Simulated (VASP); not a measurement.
Crystal: Si5Ge.

```
Si Ge
1.0
     2.83720    0.00000    0.00000
     0.00000    3.68461    0.00000
     0.00000    0.00000    8.89583
Si Ge
5 1
Direct
  0.00000 0.00000 0.85139
  0.50000 0.50000 0.00000
  0.00000 0.00000 0.14861
  0.50000 0.50000 0.29963
  0.50000 0.50000 0.70037
  0.00000 0.00000 0.50000
```

- Program: VASP 6.6.1
- Task: relaxation of cell and atoms
- Functional: PBE
- Potentials or basis: VASP PAW PBE potentials, release 64 (Si, Ge_d)
- Cutoff: 600 eV
- k mesh: 6 × 6 × 2
- Occupations: gaussian, width 0.1 eV
- Spin: no spin polarisation

At the start: pressure 0.0 GPa; volume 15.50 Å³/atom.

Question: How do energy, volume and symmetry change on relaxing?

Answer: Over 19 steps the energy falls by 40.8 meV/atom and the volume is 15.60 Å³/atom (+0.6 %); space group Pmmm (No. 47, to 0.05 Å).

Step by step:
```
step  energy change (eV)  largest force (eV/Å)  pressure (GPa)  volume (Å³)
   1              0.0000                0.3754            0.03        93.00
   2             -0.0647                0.4192           -0.16        93.02
   3             -0.1488                0.2772            0.40        92.90
   4             -0.1558                0.2218            0.73        92.84
   5             -0.1409                0.0980            1.50        92.67
   6             -0.1544                0.1386            1.02        92.77
   7             -0.1574                0.1857            0.83        92.81
   8             -0.2004                0.0897           -0.58        94.74
   9             -0.2010                0.1077           -0.72        94.96
  10             -0.2125                0.1927           -0.93        95.15
  11             -0.2150                0.1654           -0.89        95.09
  12             -0.2329                0.1369           -0.34        94.18
  13             -0.2270                0.1803            1.44        91.73
  14             -0.2416                0.1331            0.52        93.03
  15             -0.2418                0.1286            0.39        93.19
  16             -0.2436                0.0738           -0.01        93.52
  17             -0.2436                0.0684           -0.11        93.56
  18             -0.2446                0.0427           -0.11        93.57
  19             -0.2450                0.0186           -0.16        93.59
```

Final structure:
```
CELL_PARAMETERS angstrom
3.02930 0.00000 0.00000
0.00000 3.46062 0.00000
0.00000 0.00000 8.92745
ATOMIC_POSITIONS crystal
Si 0.00000 0.00000 0.83880
Si 0.50000 0.50000 0.00000
Si 0.00000 0.00000 0.16120
Si 0.50000 0.50000 0.29928
Si 0.50000 0.50000 0.70072
Ge 0.00000 0.00000 0.50000
```

Caveat: the k points lie up to 0.35 Å⁻¹ apart in the final cell.

Run time: the PBE cell relaxation behind this (6 atoms in its input) took 10 min of wall time on one MPI rank of Intel Xeon 6975P-C. Command: `mpirun -np 1 vasp_std > vasp.out`. The host was shared with other jobs.

Follow-up:

There is a warning in the output of the VASP run above:

```
Your highest band is occupied at some k-points! Unless you are
performing a calculation for an insulator or semiconductor, without
unoccupied bands, you have included TOO FEW BANDS!! Please increase
the parameter NBANDS in file INCAR to ensure that the highest band
is unoccupied at all k-points. It is always recommended to include
a few unoccupied bands to accelerate the convergence of
molecular-dynamics runs (even for insulators or semiconductors),
since the presence of unoccupied bands improves wavefunction
prediction and helps to suppress 'band-crossings'.
```

With 21 bands the highest one wasn't always empty. A run without an empty band can't tell whether further states should be occupied, and if they should, its results are off.

The run was repeated with this line in the INCAR, all else as before:

```
NBANDS = 30
```

The warning no longer appears.

|  | first run | second run |
| --- | --- | --- |
| relaxed volume per atom (Å³) | 15.60 | 15.60 |
| relaxed length of the first cell vector (Å) | 3.029 | 3.029 |
| relaxed length of the second cell vector (Å) | 3.461 | 3.461 |
| relaxed length of the third cell vector (Å) | 8.927 | 8.928 |

Here the values hardly move, which could only be known by checking.

Both runs used VASP 6.6.1, the later one in a build with local bug fixes. The second took 9.3 min on one core of an Intel Xeon 6975P-C, on a shared host.
